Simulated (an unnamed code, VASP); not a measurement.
# C: VASP beside the unnamed code

Aim: how closely do two programs agree when they are given the same cell, functional and k mesh? The cell is taken from a series of runs on this material, whose earlier steps may have relaxed, scaled, displaced or heated it; both programs get it as it stands.

Main program and level: unnamed code; plane waves, with VASP 6.6.1 beside it; PBEsol.

### 1. Starting point

The cell holds 2 atoms: 2 C. Its edges and angles: a = 2.508 Å, b = 2.471 Å, c = 23.800 Å, α = 90.0°, β = 90.0°, γ = 120.5°. Vacuum lies along c.

Structure file:

```cif
data_structure
_symmetry_space_group_name_H-M 'P 1'
_symmetry_Int_Tables_number 1
_cell_length_a 2.5078
_cell_length_b 2.4710
_cell_length_c 23.8000
_cell_angle_alpha 90.000
_cell_angle_beta 90.000
_cell_angle_gamma 120.494
_cell_volume 127.09
loop_
_atom_site_label
_atom_site_type_symbol
_atom_site_fract_x
_atom_site_fract_y
_atom_site_fract_z
_atom_site_occupancy
C1 C 0.33291 0.66582 0.42017 1
C2 C 0.66709 0.33418 0.42017 1
```

### 2. VASP: zone-centre phonons, PBEsol, pair 1

Second derivatives magnify differences that forces hide, and they need a tight electronic threshold.

Lines of VASP's logs that name or quote its potential files are left out.

File INCAR:

```
SYSTEM = C
PREC = Accurate
ENCUT = 600
EDIFF = 1E-08
NELM = 120
ISMEAR = 1
SIGMA = 0.2
LREAL = .FALSE.
ALGO = Normal
GGA = PS
NBANDS = 10
LORBIT = 11
LWAVE = .FALSE.
LCHARG = .FALSE.
ISIF = 2
LDIPOL = .TRUE.
IDIPOL = 3
DIPOL = 0.5 0.5 0.42
LVHAR = .TRUE.
IBRION = 8
LASPH = .TRUE.
GGA_COMPAT = .FALSE.
EFERMI = MIDGAP
NELMDL = -8
KPAR = 2
```

File POSCAR:

```
C
1.0
    2.5078219422      0.0000000000      0.0000000000
   -1.2539109711      2.1292524609      0.0000000000
    0.0000000000      0.0000000000     23.8000000000
C
2
Direct
    0.3329101504      0.6658203008      0.4201680672
    0.6670898496      0.3341796992      0.4201680672
```

File KPOINTS:

```
Automatic mesh
0
Gamma
24 24 1
0 0 0
```

PAW data sets: C (PBE family, release 64).

Run with:

```sh
mpirun -np 2 vasp_std
```

Numbers of over 12 decimals in the logs are rounded to 6 here.

The log of the run:

```text
[banner, memory and clock lines left out]
running    2 mpi-ranks, on    1 nodes
 distrk:  each k-point on    1 cores,    2 groups
 distr:  one band on    1 cores,    1 groups

 POSCAR found type information on POSCAR C
 POSCAR found :  1 types and       2 ions
|                                                                             |
|               ----> ADVICE to this user running VASP <----                  |
|                                                                             |
|     You enforced a specific xc type in the INCAR file but a different       |
|     [... a line on the potential file left out ...]
|     I HOPE YOU KNOW WHAT YOU ARE DOING!                                     |
|                                                                             |

 LDA part: xc-table for (Slater+PW92), standard interpolation
 POSCAR, INCAR and KPOINTS ok, starting setup
 FFT: planning ... GRIDC
 FFT: planning ... GRID_SOFT
 FFT: planning ... GRID
 WAVECAR not read
 entering main loop
       N       E                     dE             d eps       ncg     rms          rms(c)
DAV:   1     0.647391798898E+02    0.64739E+02   -0.33687E+03  3148   0.636E+02
DAV:   2    -0.140557704452E+02   -0.78795E+02   -0.64275E+02  4384   0.118E+02
DAV:   3    -0.203685660930E+02   -0.63128E+01   -0.62672E+01  4506   0.487E+01
DAV:   4    -0.204429282788E+02   -0.74362E-01   -0.74309E-01  4980   0.565E+00
DAV:   5    -0.204434339469E+02   -0.50567E-03   -0.50460E-03  4600   0.314E-01
DAV:   6    -0.204434381884E+02   -0.42415E-05   -0.42409E-05  4876   0.244E-02
DAV:   7    -0.204434382117E+02   -0.23291E-07   -0.23192E-07  4790   0.175E-03
DAV:   8    -0.204434382116E+02    0.81684E-10   -0.20591E-09  4994   0.128E-04    0.616E+00
DAV:   9    -0.195964503412E+02    0.84699E+00   -0.77345E-01  3664   0.518E+00    0.358E+00
DAV:  10    -0.192726559777E+02    0.32379E+00   -0.10478E+00  4134   0.596E+00    0.839E-01
DAV:  11    -0.192688725482E+02    0.37834E-02   -0.23613E-02  4036   0.101E+00    0.106E-01
DAV:  12    -0.192680954939E+02    0.77705E-03   -0.70452E-04  4570   0.161E-01    0.770E-02
DAV:  13    -0.192663207830E+02    0.17747E-02   -0.35474E-03  3992   0.244E-01    0.639E-02
DAV:  14    -0.192666251808E+02   -0.30440E-03   -0.94476E-05  4286   0.555E-02    0.328E-02
[...]
DAV:  18    -0.192680887462E+02   -0.14930E-03   -0.11943E-05  3788   0.120E-02    0.104E-03
DAV:  19    -0.192681085709E+02   -0.19825E-04   -0.37261E-07  4016   0.248E-03    0.101E-03
DAV:  20    -0.192681223549E+02   -0.13784E-04   -0.22169E-07  3604   0.218E-03    0.642E-04
DAV:  21    -0.192681235613E+02   -0.12063E-05   -0.75525E-09  4300   0.485E-04    0.140E-04
DAV:  22    -0.192681251228E+02   -0.15615E-05   -0.17669E-08  3376   0.511E-04    0.153E-04
DAV:  23    -0.192681252592E+02   -0.13645E-06   -0.77409E-10  4066   0.136E-04    0.307E-05
DAV:  24    -0.192681253082E+02   -0.48956E-07   -0.44167E-10  3474   0.891E-05    0.963E-06
DAV:  25    -0.192681253135E+02   -0.53150E-08   -0.18018E-11  3988   0.252E-05
   1 F= -.19268125E+02 E0= -.19268081E+02  d E =-.132581E-03
 Linear response reoptimize wavefunctions to high precision
DAV:   1    -0.192681253155E+02   -0.19775E-08   -0.93520E-13  3374   0.200E-05
DAV:   2    -0.192681253155E+02   -0.45475E-11    0.31519E-12  4866   0.702E-07
 Linear response DOF=           3
 Linear response progress:
  Degree of freedom:   1/  3
       N       E                     dE             d eps       ncg     rms          rms(c)
RMM:   1    -0.125521054195E+00   -0.12552E+00    0.13135E-02 12532   0.222E+00
RMM:   2    -0.117032590183E+00    0.84885E-02   -0.36965E-03 11033   0.470E-01    0.225E-01
RMM:   3    -0.117064883282E+00   -0.32293E-04   -0.65343E-04  8671   0.186E-01    0.123E-01
RMM:   4    -0.118001956689E+00   -0.93707E-03   -0.74395E-04  8682   0.182E-01    0.132E-02
RMM:   5    -0.117909037300E+00    0.92919E-04   -0.18866E-05  9429   0.298E-02    0.242E-03
RMM:   6    -0.117908922530E+00    0.11477E-06   -0.18078E-06  9933   0.495E-03    0.707E-04
RMM:   7    -0.117901128023E+00    0.77945E-05   -0.56720E-08 10755   0.162E-03    0.236E-04
RMM:   8    -0.117902768918E+00   -0.16409E-05    0.76126E-08 10935   0.594E-04    0.427E-05
RMM:   9    -0.117902408018E+00    0.36090E-06   -0.29565E-08 12099   0.225E-04    0.967E-06
RMM:  10    -0.117902503737E+00   -0.95719E-07    0.23573E-09 12343   0.109E-04    0.507E-06
RMM:  11    -0.117902468403E+00    0.35333E-07    0.89567E-08 12710   0.824E-05    0.118E-06
RMM:  12    -0.117902465604E+00    0.27994E-08    0.31055E-08 12347   0.722E-05    0.402E-07
 first order change of Fermi-energy  -0.13323E-04
 force on displaced ion       1 direction 1 : -48.919  -0.008   0.000
 Linear response progress:
  Degree of freedom:   2/  3
       N       E                     dE             d eps       ncg     rms          rms(c)
RMM:   1    -0.124802967762E+00   -0.12480E+00    0.25685E-02  6743   0.223E+00
RMM:   2    -0.117039931008E+00    0.77630E-02   -0.49549E-03  6048   0.488E-01    0.227E-01
RMM:   3    -0.117098962750E+00   -0.59032E-04   -0.74586E-04  4672   0.188E-01    0.124E-01
RMM:   4    -0.118070793576E+00   -0.97183E-03   -0.74185E-04  4953   0.182E-01    0.134E-02
RMM:   5    -0.117987811922E+00    0.82982E-04   -0.19894E-05  6050   0.311E-02    0.301E-03
RMM:   6    -0.117986812393E+00    0.99953E-06   -0.72789E-07  6133   0.590E-03    0.968E-04
RMM:   7    -0.117978384885E+00    0.84275E-05   -0.59563E-08  5536   0.186E-03    0.438E-04
RMM:   8    -0.117977863438E+00    0.52145E-06   -0.80632E-08  6062   0.654E-04    0.666E-05
RMM:   9    -0.117977116809E+00    0.74663E-06   -0.81103E-09  6343   0.258E-04    0.276E-05
RMM:  10    -0.117977329150E+00   -0.21234E-06    0.67272E-09  6850   0.162E-04    0.155E-05
RMM:  11    -0.117977084999E+00    0.24415E-06    0.10551E-07  7059   0.159E-04    0.193E-05
RMM:  12    -0.117977248089E+00   -0.16309E-06    0.76569E-09  7120   0.130E-04    0.598E-06
RMM:  13    -0.117977242772E+00    0.53168E-08    0.88086E-08  7165   0.925E-05    0.392E-06
 first order change of Fermi-energy   0.87783E-01
 force on displaced ion       1 direction 2 :   0.000 -51.563   0.000
 Linear response progress:
  Degree of freedom:   3/  3
       N       E                     dE             d eps       ncg     rms          rms(c)
RMM:   1    -0.139825591491E+00   -0.13983E+00    0.10183E-02  7175   0.173E+00
RMM:   2    -0.139601490294E+00    0.22410E-03   -0.14809E-03  6097   0.252E-01    0.165E-01
RMM:   3    -0.139415516030E+00    0.18597E-03   -0.90537E-05  5334   0.697E-02    0.957E-02
RMM:   4    -0.139604652146E+00   -0.18914E-03   -0.14210E-04  6529   0.781E-02    0.867E-03
RMM:   5    -0.139664679470E+00   -0.60027E-04   -0.16742E-05  6066   0.206E-02    0.449E-03
RMM:   6    -0.139779750497E+00   -0.11507E-03   -0.51644E-06  6165   0.102E-02    0.257E-03
RMM:   7    -0.139902374160E+00   -0.12262E-03   -0.69317E-06  6687   0.927E-03    0.145E-03
RMM:   8    -0.139928853875E+00   -0.26480E-04   -0.19794E-06  6889   0.476E-03    0.638E-04
RMM:   9    -0.139929604395E+00   -0.75052E-06   -0.13342E-06  6844   0.329E-03    0.249E-04
RMM:  10    -0.139921190769E+00    0.84136E-05   -0.14832E-07  7150   0.122E-03    0.172E-04
RMM:  11    -0.139914394605E+00    0.67962E-05   -0.69812E-08  7108   0.926E-04    0.583E-05
RMM:  12    -0.139911607561E+00    0.27870E-05   -0.11050E-08  7154   0.308E-04    0.302E-05
RMM:  13    -0.139910448848E+00    0.11587E-05    0.19965E-09  7122   0.218E-04    0.956E-06
RMM:  14    -0.139910291902E+00    0.15695E-06    0.47781E-08  6860   0.120E-04    0.678E-06
RMM:  15    -0.139910365410E+00   -0.73508E-07    0.10160E-07  6901   0.108E-04    0.247E-06
RMM:  16    -0.139910863616E+00   -0.49821E-06    0.25829E-08  6956   0.905E-05    0.216E-06
RMM:  17    -0.139911032968E+00   -0.16935E-06    0.77849E-08  6966   0.668E-05    0.137E-06
RMM:  18    -0.139911209683E+00   -0.17672E-06    0.64302E-08  6576   0.711E-05    0.357E-07
RMM:  19    -0.139911226416E+00   -0.16733E-07    0.22753E-08  6699   0.598E-05    0.123E-07
RMM:  20    -0.139911231887E+00   -0.54712E-08    0.81072E-08  6561   0.598E-05    0.206E-07
 first order change of Fermi-energy   0.11100E+00
 force on displaced ion       1 direction 3 :  -0.000   0.000 -16.962
 Linear response finished
```

Parts of OUTCAR (step 2):

```text
ion  position               nearest neighbor table
   1  0.333  0.666  0.420-   2 1.42   2 1.44   2 1.44
   2  0.667  0.334  0.420-   1 1.42   1 1.44   1 1.44

  LATTYP: Found a base centered orthorhombic cell.
 ALAT       =     2.5078219422
 B/A-ratio  =     1.6980890270
 C/A-ratio  =     9.4903069470

 Subroutine GETGRP returns: Found  8 space group operations
 (whereof  4 operations were pure point group operations)

The static configuration has the point symmetry C_2v.
 The point group associated with its full space group is D_2h.

 Found    157 irreducible k-points:

   k-points           NKPTS =    157   k-points in BZ     NKDIM =    157   number of bands    NBANDS=     10

   dimension x,y,z NGX =    20 NGY =   20 NGZ =  192
   dimension x,y,z NGXF=    40 NGYF=   40 NGZF=  384

   ENCUT  =  600.0 eV  44.10 Ry    6.64 a.u.   5.01  4.94 47.53*2*pi/ulx,y,z

   NELECT =       8.0000    total number of electrons

 k-points in reciprocal lattice and weights: Automatic mesh
   0.00000000  0.00000000  0.00000000       0.002
   0.04166667 -0.00000000  0.00000000       0.007
   0.08333333 -0.00000000  0.00000000       0.007
   0.12500000 -0.00000000  0.00000000       0.007
   0.16666667 -0.00000000  0.00000000       0.007
   0.20833333 -0.00000000  0.00000000       0.007
   0.25000000 -0.00000000  0.00000000       0.007
   0.29166667  0.00000000  0.00000000       0.007
   0.33333333 -0.00000000  0.00000000       0.007
[...]
0.08333333  0.45833333  0.00000000       0.003
   0.00000000  0.50000000  0.00000000       0.002

 dipolmoment           0.000000      0.000000      0.000000 electrons x Angstroem

 average (electrostatic) potential at core
       1 -58.6611       2 -58.6611

  Total       -2.1723761     -0.3603398     -0.0349849      0.0000000      0.0000000      0.0000000
  in kB      -27.3870202     -4.5427837     -0.4410526      0.0000000      0.0000000      0.0000000
  external PRESSURE =     -10.7902855 kB  Pullay stress =       0.0000000 kB

  energy-cutoff  :      600.00
  volume of cell :      127.09
      direct lattice vectors                 reciprocal lattice vectors
     2.507821942  0.000000000  0.000000000     0.398752393  0.234824197  0.000000000
    -1.253910971  2.129252461  0.000000000     0.000000000  0.469648395  0.000000000
     0.000000000  0.000000000 23.800000000     0.000000000  0.000000000  0.042016807

 POSITION                                       TOTAL-FORCE (eV/Angst)
 -----------------------------------------------------------------------------------
     -0.00000      1.41770     10.00000        -0.000000     -0.004922      0.000000
      1.25391      0.71155     10.00000         0.000000      0.004922      0.000000
 -----------------------------------------------------------------------------------
    total drift:                                0.000000     -0.000000      0.000002

 Eigenvectors and eigenvalues of the dynamical matrix
 ----------------------------------------------------

   1 f  =   45.808241 THz   287.821669 2PiTHz 1527.998460 cm-1   189.447579 meV
             X         Y         Z           dx          dy          dz
     -0.000000  1.417700 10.000000     0.000000    0.707107   -0.000000
      1.253911  0.711553 10.000000     0.000000   -0.707107    0.000000

   2 f  =   44.618490 THz   280.346243 2PiTHz 1488.312637 cm-1   184.527166 meV
             X         Y         Z           dx          dy          dz
     -0.000000  1.417700 10.000000    -0.707107    0.000000    0.000000
      1.253911  0.711553 10.000000     0.707107    0.000000    0.000000

   3 f  =   26.273213 THz   165.079465 2PiTHz  876.380048 cm-1   108.657229 meV
             X         Y         Z           dx          dy          dz
     -0.000000  1.417700 10.000000     0.000000    0.000000    0.707107
      1.253911  0.711553 10.000000     0.000000    0.000000   -0.707107

   4 f  =    0.000000 THz     0.000000 2PiTHz    0.000000 cm-1     0.000000 meV
             X         Y         Z           dx          dy          dz
     -0.000000  1.417700 10.000000     0.707107    0.000000    0.000000
      1.253911  0.711553 10.000000     0.707107    0.000000    0.000000

   5 f  =    0.000000 THz     0.000000 2PiTHz    0.000000 cm-1     0.000000 meV
             X         Y         Z           dx          dy          dz
     -0.000000  1.417700 10.000000     0.000000    0.707107   -0.000000
      1.253911  0.711553 10.000000     0.000000    0.707107    0.000000

   6 f  =    0.000000 THz     0.000000 2PiTHz    0.000000 cm-1     0.000000 meV
             X         Y         Z           dx          dy          dz
     -0.000000  1.417700 10.000000     0.000000    0.000000    0.707107
      1.253911  0.711553 10.000000     0.000000    0.000000    0.707107

 ELASTIC MODULI CONTR FROM IONIC RELAXATION (kBar)
 Direction    XX          YY          ZZ          XY          YZ          ZX
 --------------------------------------------------------------------------------
 XX         -17.0643     24.5561      0.0071      0.0000     -0.0000      0.0000
 YY          24.5561    -35.3372     -0.0103     -0.0000      0.0000      0.0000
 ZZ           0.0071     -0.0103     -0.0000     -0.0000      0.0000      0.0000
 XY           0.0000     -0.0000     -0.0000    -16.8227     -0.0000      0.0000
 YZ          -0.0000      0.0000      0.0000     -0.0000     -0.0001      0.0000
 ZX           0.0000      0.0000      0.0000      0.0000      0.0000      0.0000
 --------------------------------------------------------------------------------

 vacuum level on the upper side and lower side of the slab         1.258         1.258
```

The gap is read on the k-mesh alone, so it is an upper bound where the band edges lie off the mesh. Energies printed during the response cycles are not total energies of the cell. The gap is under twice the smearing width, so the edge states are partly filled and the run can't tell a small gap from a semimetal. The PAW data sets were made with PBE, which is usual practice but a small mismatch for other functionals. Methfessel-Paxton smearing is not meant for a cell with a gap.

### Rerun: the dipole correction in a response run

The input of VASP's phonon run in step 2 combines linear response (IBRION = 8) with the dipole correction (LDIPOL). VASP doesn't warn of that, but in this version the combination can spoil the modes that move atoms along the normal.

The rerun leaves the dipole correction out. Changes to INCAR:

```diff
-LDIPOL = .TRUE.
-IDIPOL = 3
-DIPOL = 0.5 0.5 0.42
-LVHAR = .TRUE.
-KPAR = 2
+KPAR = 8
```

KPAR shares the k points among the ranks. Before and after:

| run | LDIPOL |
| --- | --- |
| first run | on |
| rerun | off |
| finite displacements | on |

The modes in cm⁻¹, with imaginary ones negative and each column sorted, so that a row need not be the same vibration throughout:

| no. | first run | rerun | finite displacements |
| --- | --- | --- | --- |
| 1 | 0.0 | 0.0 | 0.0 |
| 2 | 0.0 | 0.0 | 0.0 |
| 3 | 0.0 | 0.0 | 0.0 |
| 4 | 876.4 | 876.4 | 876.5 |
| 5 | 1488.3 | 1488.3 | 1491.5 |
| 6 | 1528.0 | 1528.0 | 1529.1 |

Finite displacements (IBRION = 6) are an independent check, and do work with the dipole correction. Row by row, the rerun and that check differ by at most 3.3 cm⁻¹. Differences are taken before rounding. The first run was on 2 MPI ranks of AMD EPYC 7R43 (Zen 3), shared host. The new runs used another build of VASP 6.6.1, on 8 MPI ranks of AMD EPYC (Zen 3) in a virtual machine, shared host.

Row by row, the first run and the rerun differ by at most 0.1 cm⁻¹. The other numbers above are still those of the first settings.

(Continued in part 2 of 2.)

[Lines on the potential files, build, host, timing and source positions are cut from VASP's logs without a mark.]

[Logs are printed without paths, hosts, clocks, repeated set-up lines and the standing remarks that a program may print on its own settings, such as how far it seeks lower states.]

[Hosts, paths, dates, database ids (printed as entryN), source tags and the programs' standing remarks are cut or masked in the printed files.]

[VASP runs that did not converge can be left out without a line of their own.]
